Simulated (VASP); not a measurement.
# GW-BSE spectrum of WO3, part 2 of 3

What does the electron-hole attraction do to the spectrum of WO3? The cell has space group P6/mmm. The start is a cell from a database of measured crystal structures.

VASP 6.6.1, plane waves and PAW; the level of theory is named at each step.

So far. Step 2 (Ground state): The cell has a gap of 0.498 eV on mesh and path and a pressure of -7.9 GPa, which holds the misfit of the given cell and coordinates with this functional, and any error of cutoff, mesh and data sets. Spin-orbit coupling is left out, which can shift or reorder these edges. Forces of up to 0.31 eV/Å remain in these settings.

## 3. Empty bands

Level of this step: LDA, no spin polarisation; plane waves and PAW (W_sv_GW, O_GW) (VASP).

ALGO = Exact makes the empty bands from the converged ground state in one step. LOPTICS writes the k-derivatives of the orbitals (WAVEDER), which give the long-wavelength limit of the screening.

File INCAR:

```
SYSTEM = WO3
PREC = Accurate
ENCUT = 440
ISMEAR = 0
SIGMA = 0.01
LREAL = .FALSE.
GGA = CA
NBANDS = 416
LASPH = .TRUE.
ALGO = Exact
NELM = 1
LWAVE = .TRUE.
LCHARG = .FALSE.
LOPTICS = .TRUE.
NEDOS = 1000
CSHIFT = 0.1
```

File POSCAR:

```
WO3
1.0
    7.2980000000      0.0000000000      0.0000000000
   -3.6490000000      6.3202533968      0.0000000000
    0.0000000000      0.0000000000      3.8990000000
W O
3 9
Direct
    0.5000000000      0.0000000000      0.0000000000
    0.5000000000      0.5000000000      0.0000000000
    0.0000000000      0.5000000000      0.0000000000
    0.5000000000      0.0000000000      0.5000000000
    0.5000000000      0.5000000000      0.5000000000
    0.0000000000      0.5000000000      0.5000000000
    0.2120000000      0.4240000000      0.0000000000
    0.7880000000      0.2120000000      0.0000000000
    0.5760000000      0.7880000000      0.0000000000
    0.7880000000      0.5760000000      0.0000000000
    0.2120000000      0.7880000000      0.0000000000
    0.4240000000      0.2120000000      0.0000000000
```

File KPOINTS:

```
Automatic mesh
0
Gamma
3 3 6
0 0 0
```

PAW data sets: W_sv_GW and O_GW (LDA family, release 64).

The run is started by

```sh
$ mpirun -np 8 vasp_std
```

Output:

```text
[banner, memory and clock lines left out]
running    8 mpi-ranks, on    1 nodes
 distrk:  each k-point on    8 cores,    1 groups
 distr:  one band on    1 cores,    8 groups

 POSCAR found type information on POSCAR W O
 POSCAR found :  2 types and      12 ions
 [... a notice as in an earlier step ...]

 LDA part: xc-table for (Slater(with rela. corr.)+CA(PZ))
 , standard interpolation
 found WAVECAR, reading the header
  number of bands has changed, file:    60 present:   416
  trying to continue reading WAVECAR, but it might fail
 POSCAR, INCAR and KPOINTS ok, starting setup
 FFT: planning ... GRIDC
 FFT: planning ... GRID_SOFT
 FFT: planning ... GRID
 reading WAVECAR
 random initialization beyond band           60
 the WAVECAR file was read successfully
 initial charge from wavefunction
 entering main loop
       N       E                     dE             d eps       ncg     rms          rms(c)
DIA:   1    -0.125509617885E+03   -0.12551E+03    0.00000E+00     0   0.000E+00
   1 F= -.12550962E+03 E0= -.12550962E+03  d E =-.213131E-32
 writing wavefunctions
 optical routines
 imaginary and real dielectric function
 recalculating local potential from charge density
 direction            1
 direction            2
 direction            3
```

Wall time 4.4 min (8 MPI ranks of AMD EPYC 7R43, shared host); peak memory 5.1 GiB.

OUTCAR, selected parts (step 3):

```text
The static configuration has the point symmetry D_6h.

 Found     12 irreducible k-points:

   k-points           NKPTS =     12   k-points in BZ     NKDIM =     12   number of bands    NBANDS=    416

   NELECT =      96.0000    total number of electrons

 E-fermi :   0.9421

 k-point     1 :       0.0000    0.0000    0.0000
  band No.  band energies     occupation
    ...
     44      -0.3912      2.00000
     45      -0.2298      2.00000
     46      -0.0767      2.00000
     47      -0.0332      2.00000
     48      -0.0332      2.00000
     49       1.3585      0.00000
     50       1.4768      0.00000
     51       1.4768      0.00000
     52       3.2434      0.00000
     53       3.2434      0.00000
    ...

 k-point     2 :       0.3333    0.0000    0.0000
  band No.  band energies     occupation
    ...
     44      -0.4167      2.00000
     45      -0.3141      2.00000
     46      -0.0996      2.00000
     47      -0.0927      2.00000
     48      -0.0369      2.00000
     49       1.4359      0.00000
     50       2.5899      0.00000
     51       2.6248      0.00000
     52       3.4587      0.00000
     53       3.9404      0.00000
    ...

  Total       -2.1531404     -2.1531404    -22.2411166      0.0000000      0.0000000      0.0000000
  in kB      -19.1818875    -19.1818875   -198.1415633      0.0000000      0.0000000      0.0000000
  external PRESSURE =     -78.8351128 kB  Pullay stress =       0.0000000 kB

 POSITION                                       TOTAL-FORCE (eV/Angst)
 -----------------------------------------------------------------------------------
      3.64900      0.00000      0.00000         0.000000      0.000000     -0.000000
      1.82450      3.16013      0.00000         0.000000      0.000000     -0.000000
     -1.82450      3.16013      0.00000         0.000000      0.000000     -0.000000
      3.64900      0.00000      1.94950        -0.000000      0.000000     -0.000000
      1.82450      3.16013      1.94950         0.000000      0.000000     -0.000000
     -1.82450      3.16013      1.94950         0.000000      0.000000     -0.000000
      0.00000      2.67979      0.00000        -0.000000      0.308230     -0.000000
      4.97724      1.33989      0.00000        -0.266935      0.154115     -0.000000
      1.32824      4.98036      0.00000        -0.266935     -0.154115     -0.000000
      3.64900      3.64047      0.00000         0.000000     -0.308230      0.000000
     -1.32824      4.98036      0.00000         0.266935     -0.154115     -0.000000
      2.32076      1.33989      0.00000         0.266935      0.154115     -0.000000
 -----------------------------------------------------------------------------------
    total drift:                               -0.000000      0.000000      0.000000

  FREE ENERGIE OF THE ION-ELECTRON SYSTEM (eV)
  ---------------------------------------------------
  free  energy   TOTEN  =      -125.5096178851 eV

  energy  without entropy=     -125.5096178851  energy(sigma->0) =     -125.50961789

 plasma frequency squared (from intraband transitions) (eV^2)
  --------------------------------------------------------------------------------------
       0.000       0.000       0.000
       0.000       0.000      -0.000
       0.000      -0.000       0.000

[... 7 parts as in an earlier step ...]

[... 5 further parts left out ...]
```

The gap is read on the k-mesh alone, so it is an upper bound where the band edges lie off the mesh.

A gap read on the k-mesh alone can miss the band edges.

This step gave:

```
gap on the k-mesh              : 0.4981 eV
least direct gap on the k-mesh : 1.392 eV
```

WAVECAR now holds 416 bands for 96 electrons. Its independent-particle dielectric tensor has xx, yy, zz = 8.5, 8.5, 12.8 on this mesh, which isn't tested for convergence in mesh or bands and lacks local fields.

## 4. G0W0

This step: G0W0 on LDA, no spin polarisation; plane waves and PAW (W_sv_GW, O_GW) (VASP 6.6.1).

One pass of GW corrects the levels to first order, with G and W from the starting orbitals. LWAVE keeps the quasiparticle levels in WAVECAR, and the W files hold the screened interaction for the next step.

File INCAR:

```
SYSTEM = WO3
PREC = Accurate
ENCUT = 440
ISMEAR = 0
SIGMA = 0.01
LREAL = .FALSE.
GGA = CA
NBANDS = 416
LASPH = .TRUE.
ALGO = EVGW0
NELMGW = 1
ENCUTGW = 100
NOMEGA = 48
PRECFOCK = Fast
NBANDSGW = 56
LWAVE = .TRUE.
LCHARG = .FALSE.
```

POSCAR is that of step 3.

KPOINTS is that of step 3.

The run is started by

```sh
$ mpirun -np 8 vasp_std
```

Output:

```text
[banner, memory and clock lines left out]
running    8 mpi-ranks, on    1 nodes
 distrk:  each k-point on    8 cores,    1 groups
 distr:  one band on    1 cores,    8 groups

 POSCAR found type information on POSCAR W O
 POSCAR found :  2 types and      12 ions
 [... a notice as in an earlier step ...]

|                                                                             |
|           W    W    AA    RRRRR   N    N  II  N    N   GGGG   !!!           |
|           W    W   A  A   R    R  NN   N  II  NN   N  G    G  !!!           |
|           W    W  A    A  R    R  N N  N  II  N N  N  G       !!!           |
|           W WW W  AAAAAA  RRRRR   N  N N  II  N  N N  G  GGG   !            |
|           WW  WW  A    A  R   R   N   NN  II  N   NN  G    G                |
|           W    W  A    A  R    R  N    N  II  N    N   GGGG   !!!           |
|                                                                             |
|     The default for ENCUTGWSOFT is different in this version of VASP.       |
|     please manually set ENCUTGWSOFT =100 in the INCAR file.                 |
|                                                                             |

 LDA part: xc-table for (Slater(with rela. corr.)+CA(PZ))
 , standard interpolation
 found WAVECAR, reading the header
 POSCAR, INCAR and KPOINTS ok, starting setup
 FFT: planning ... GRIDC
 FFT: planning ... GRID_SOFT
 FFT: planning ... GRID
 reading WAVECAR
 the WAVECAR file was read successfully
 initial charge from wavefunction
 available memory per node:     88.51 GB, setting MAXMEM to     90631

 The Fermi energy was updated, please check that it is located mid-gap
 values below the HOMO (VB) or above the LUMO (CB) will cause erroneous energies
 E-fermi :   1.1095

 calculate exact exchange contribution
 the WAVEDER file was read successfully
|                                                                             |
|           W    W    AA    RRRRR   N    N  II  N    N   GGGG   !!!           |
|           W    W   A  A   R    R  NN   N  II  NN   N  G    G  !!!           |
|           W    W  A    A  R    R  N N  N  II  N N  N  G       !!!           |
|           W WW W  AAAAAA  RRRRR   N  N N  II  N  N N  G  GGG   !            |
|           WW  WW  A    A  R   R   N   NN  II  N   NN  G    G                |
|           W    W  A    A  R    R  N    N  II  N    N   GGGG   !!!           |
|                                                                             |
|     Automatic setting of frequency mesh for GW failed. Frequency mesh       |
|     properly not suitable for determining QP energies. Consider             |
|     increasing number of kpoints.                                           |
|                                                                             |

energies w=
    0.000    0.000    1.076    0.000    2.148    0.000    3.211    0.000
    4.263    0.000    5.301    0.000    6.323    0.000    7.326    0.000
    8.312    0.000    9.280    0.000   10.231    0.000   11.167    0.000
   12.088    0.000   12.999    0.000   13.900    0.000   14.796    0.000
   15.688    0.000   16.581    0.000   17.477    0.000   18.381    0.000
   19.297    0.000   20.230    0.000   21.184    0.000   22.164    0.000
   23.177    0.000   24.230    0.000   25.331    0.000   26.488    0.000
   27.713    0.000   29.018    0.000   30.418    0.000   31.931    0.000
   33.580    0.000   35.391    0.000   37.399    0.000   39.647    0.000
   42.191    0.000   45.105    0.000   48.486    0.000   52.469    0.000
   57.239    0.000   63.068    0.000   70.360    0.000   79.751    0.000
   92.296    0.000  109.885    0.000  136.273    0.000  180.134    0.000
 responsefunction array rank=     416
 LDA part: xc-table for (Slater(with rela. corr.)+CA(PZ))
 , standard interpolation

 min. memory requirement per mpi rank    567.3 MB, per node   4538.5 MB

 allocating   6 responsefunctions rank=   416
 shmem allocating  48 responsefunctions rank=   416
 response function shared by NCSHMEM nodes    1
 Doing            6  frequencies on each core in blocks of           48
NQ=   1    0.0000    0.0000    0.0000,
|.........|.........|.........|.........|.........|.........|.........|.........
 performed       2466000 updates of chi_q(r,r)
 total number of BLAS operations       3110.34 Gflops
NQ=   2    0.3333    0.0000    0.0000,
|.........|.........|.........|.........|.........|.........|.........|.........
 performed       6330000 updates of chi_q(r,r)
 total number of BLAS operations       8106.59 Gflops
NQ=   3    0.3333    0.3333    0.0000,
|.........|.........|.........|.........|.........|.........|.........|.........
 performed       9262000 updates of chi_q(r,r)
 total number of BLAS operations      11898.12 Gflops
NQ=   4    0.0000    0.0000    0.1667,
|.........|.........|.........|.........|.........|.........|.........|.........
 performed      12194000 updates of chi_q(r,r)
 total number of BLAS operations      15595.93 Gflops
NQ=   5    0.3333    0.0000    0.1667,
|.........|.........|.........|.........|.........|.........|.........|.........
 performed      16617000 updates of chi_q(r,r)
 total number of BLAS operations      21372.05 Gflops
NQ=   6    0.3333    0.3333    0.1667,
|.........|.........|.........|.........|.........|.........|.........|.........
 performed      20108000 updates of chi_q(r,r)
 total number of BLAS operations      26159.95 Gflops
NQ=   7    0.0000    0.0000    0.3333,
|.........|.........|.........|.........|.........|.........|.........|.........
 performed      23040000 updates of chi_q(r,r)
 total number of BLAS operations      30181.22 Gflops
NQ=   8    0.3333    0.0000    0.3333,
|.........|.........|.........|.........|.........|.........|.........|.........
 performed      27463000 updates of chi_q(r,r)
 total number of BLAS operations      36130.19 Gflops
NQ=   9    0.3333    0.3333    0.3333,
|.........|.........|.........|.........|.........|.........|.........|.........
 performed      30954000 updates of chi_q(r,r)
 total number of BLAS operations      40780.31 Gflops
NQ=  10    0.0000    0.0000    0.5000,
|.........|.........|.........|.........|.........|.........|.........|.........
 performed      33420000 updates of chi_q(r,r)
 total number of BLAS operations      43969.49 Gflops
NQ=  11    0.3333    0.0000    0.5000,
|.........|.........|.........|.........|.........|.........|.........|.........
 performed      37284000 updates of chi_q(r,r)
 total number of BLAS operations      49268.47 Gflops
NQ=  12    0.3333    0.3333    0.5000,
|.........|.........|.........|.........|.........|.........|.........|.........
 performed      40216000 updates of chi_q(r,r)
 total number of BLAS operations      53289.75 Gflops
 resolving degeneracies of screened two electron integrals

 calculate QP shifts <psi_nk| G(iteration)W_0 |psi_nk>: iteration 1
 writing wavefunctions
 entering main loop
```

It took 24 min on 8 MPI ranks; peak memory 4.4 GiB.

From OUTCAR (step 4):

```text
The static configuration has the point symmetry D_6h.

 Found     12 irreducible k-points:

   k-points           NKPTS =     12   k-points in BZ     NKDIM =     54   number of bands    NBANDS=    416

   NELECT =      96.0000    total number of electrons

 E-fermi :   1.1095

 QP shifts <psi_nk| G(iteration)W_0 |psi_nk>: iteration 1
 for sc-GW calculations column KS-energies equals QP-energies in previous step
 and V_xc(KS)=  KS-energies - (<T + V_ion + V_H > + <T+V_H+V_ion>^1  + <V_x>^1)
 k-point   1 :       0.0000    0.0000    0.0000
  band No.  KS-energies  QP-energies   sigma(KS)   V_xc(KS)     V^pw_x(r,r')   Z            occupation Imag(sigma)
    ...
     45      -0.2298      -0.3514     -20.5053     -20.3395     -24.8057       0.7332       2.0000       0.5094
     46      -0.0767      -0.2110     -19.7531     -19.5662     -24.1888       0.7185       2.0000       0.5886
     47      -0.0332      -0.1575     -19.8996     -19.7269     -24.3300       0.7198       2.0000       0.5763
     48      -0.0332      -0.1575     -19.8996     -19.7269     -24.3300       0.7198       2.0000       0.5763
     49       1.3585       2.4368     -14.7740     -16.1448     -11.3226       0.7866       0.0000      -0.2959
     50       1.4768       2.5714     -14.8769     -16.2736     -11.3492       0.7837       0.0000      -0.3049
     51       1.4768       2.5714     -14.8769     -16.2736     -11.3492       0.7837       0.0000      -0.3049
     52       3.2434       4.4995     -16.6352     -18.2815     -13.3150       0.7630       0.0000      -0.3641
    ...

 k-point   2 :       0.3333    0.0000    0.0000
  band No.  KS-energies  QP-energies   sigma(KS)   V_xc(KS)     V^pw_x(r,r')   Z            occupation Imag(sigma)
    ...
     45      -0.3141      -0.4509     -20.2831     -20.0957     -24.6172       0.7303       2.0000       0.5311
     46      -0.0996      -0.2416     -19.7126     -19.5148     -24.2576       0.7177       2.0000       0.5900
     47      -0.0927      -0.2229     -20.0332     -19.8532     -24.4928       0.7238       2.0000       0.5556
     48      -0.0369      -0.1686     -19.7027     -19.5190     -24.1477       0.7166       2.0000       0.5895
     49       1.4359       2.5259     -14.8440     -16.2314     -11.3462       0.7857       0.0000      -0.3015
     50       2.5899       3.7088     -16.0532     -17.5110     -12.9246       0.7675       0.0000      -0.3248
     51       2.6248       3.7446     -16.1237     -17.5848     -13.0241       0.7664       0.0000      -0.3251
     52       3.4587       4.6989     -16.6023     -18.2311     -13.2856       0.7614       0.0000      -0.3800
    ...

 k-point   3 :       0.3333    0.3333    0.0000
  band No.  KS-energies  QP-energies   sigma(KS)   V_xc(KS)     V^pw_x(r,r')   Z            occupation Imag(sigma)
    ...
     45      -0.4602      -0.6590     -19.1099     -18.8338     -23.6607       0.7200       2.0000       0.6497
     46      -0.2258      -0.3914     -19.5722     -19.3413     -24.1262       0.7173       2.0000       0.6044
     47      -0.2258      -0.3914     -19.5722     -19.3413     -24.1262       0.7173       2.0000       0.6044
     48       0.1871       0.0801     -20.1372     -19.9885     -24.6815       0.7199       2.0000       0.5543
     49       2.5397       3.6492     -16.0346     -17.4797     -12.9554       0.7678       0.0000      -0.3189
     50       2.5397       3.6492     -16.0346     -17.4797     -12.9554       0.7678       0.0000      -0.3189
     51       2.7429       3.8831     -16.2018     -17.6905     -13.0204       0.7658       0.0000      -0.3370
     52       3.2617       4.4673     -15.8340     -17.4054     -12.3237       0.7673       0.0000      -0.3776
    ...

[... 7 parts as in an earlier step ...]

[... 5 further parts left out ...]
```

Numbers from this step:

```yaml
quasiparticle_gap_on_the_mesh: 1.650 eV
smallest_direct_quasiparticle_gap_on_the_mesh: 2.594 eV
gap_of_the_starting_orbitals_on_the_mesh: 0.4981 eV
```

GW takes the gap from 0.498 to 1.650 eV. Spin-orbit coupling is left out. The value holds for 416 bands, ENCUTGW = 100 eV and this mesh, and isn't shown to be converged in them. VASP warns that the automatic setting of its frequency mesh failed and advises more k points, so the value is in doubt.

## A fault in the set-up: too few frequencies

Before these numbers are used, one warning in the log of the run of step 4 needs an answer:

```text
 -----------------------------------------------------------------------------
|                                                                             |
|           W    W    AA    RRRRR   N    N  II  N    N   GGGG   !!!           |
|           W    W   A  A   R    R  NN   N  II  NN   N  G    G  !!!           |
|           W    W  A    A  R    R  N N  N  II  N N  N  G       !!!           |
|           W WW W  AAAAAA  RRRRR   N  N N  II  N  N N  G  GGG   !            |
|           WW  WW  A    A  R   R   N   NN  II  N   NN  G    G                |
|           W    W  A    A  R    R  N    N  II  N    N   GGGG   !!!           |
|                                                                             |
|     Automatic setting of frequency mesh for GW failed. Frequency mesh       |
|     properly not suitable for determining QP energies. Consider             |
|     increasing number of kpoints.                                           |
|                                                                             |
 -----------------------------------------------------------------------------
```

With NOMEGA = 48 and the range left to VASP, the grid reaches 180 eV, and near 10 eV its points lie 0.95 eV apart. Its first step, 1.08 eV, is too large beside a starting gap of 0.50 eV. The warning suggests more k points, but the grid itself can be refined on the same mesh. A coarse grid also brings a wide broadening, because the default CSHIFT goes as OMEGAMAX/NOMEGA, and that shifts the quasiparticle levels.

The rerun takes more frequencies, sets the end of the grid's dense part (OMEGAMAX), and fixes CSHIFT so that grid and broadening can be tested one at a time. After a fresh ground state and empty bands, the GW step runs with these changes:

```diff
-NOMEGA = 48
+NOMEGA = 384
+MAXMEM = 1400
+OMEGAMAX = 30
+CSHIFT = 0.2
```

MAXMEM only caps each rank's memory. One finer run alone wouldn't show convergence, so it is part of a series:

| run | NOMEGA | OMEGAMAX (eV) | CSHIFT (eV) | spacing near 10 eV (eV) | grid warning | gap (eV) | wall time |
| --- | --- | --- | --- | --- | --- | --- | --- |
| first run | 48 | default | default | 0.95 | yes | 1.650 | 24 min |
| the same again | 48 | default | default | 0.95 | yes | 1.650 | 8.9 min |
| test | 192 | 30 | 0.4 | 0.19 | no | 1.292 | 12 min |
| test | 192 | 30 | 0.2 | 0.19 | no | 1.255 | 10 min |
| rerun | 384 | 30 | 0.2 | 0.15 | no | 1.262 | 16 min |

Doubling the grid from 192 to 384 points moves the gap by 7 meV, and the warning is gone. Halving the broadening from 0.4 to 0.2 eV moves it by 37 meV. So the frequency integration is now good to about 0.04 eV. The first run was on 8 MPI ranks of AMD EPYC 7R43 (Zen 3), shared host. The new runs used another build of VASP 6.6.1, on 32 MPI ranks of AMD EPYC (Zen 3) in a virtual machine, shared host.

The quasiparticle gap on this mesh is 1.26 eV, not 1.65 eV: the first grid put it 0.39 eV (31 %) too high. The GW correction to the starting gap is +0.76 eV in place of +1.15 eV. The smallest direct gap goes from 2.59 to 2.19 eV. Anything else that rests on VASP's first quasiparticle levels still carries the first grid's error. The reruns keep the bands, response cutoff and k mesh of the first, so they say nothing about convergence in those.

(Continued in part 3 of 3.)

[Lines on the potential files, build, host, timing and source positions are cut from VASP's logs without a mark.]

[Logs are printed without paths, hosts, clocks, repeated set-up lines and the standing remarks that a program may print on its own settings, such as how far it seeks lower states.]

[Hosts, paths, dates, database ids (printed as entryN), source tags and the programs' standing remarks are cut or masked in the printed files.]

[Pressures printed for these runs are not shown converged in the cutoff: they can be off by several GPa and have the wrong sign.]

[In band tables of VASP the shares of atoms and orbitals are scaled to a sum of 1 inside the atoms' spheres.]
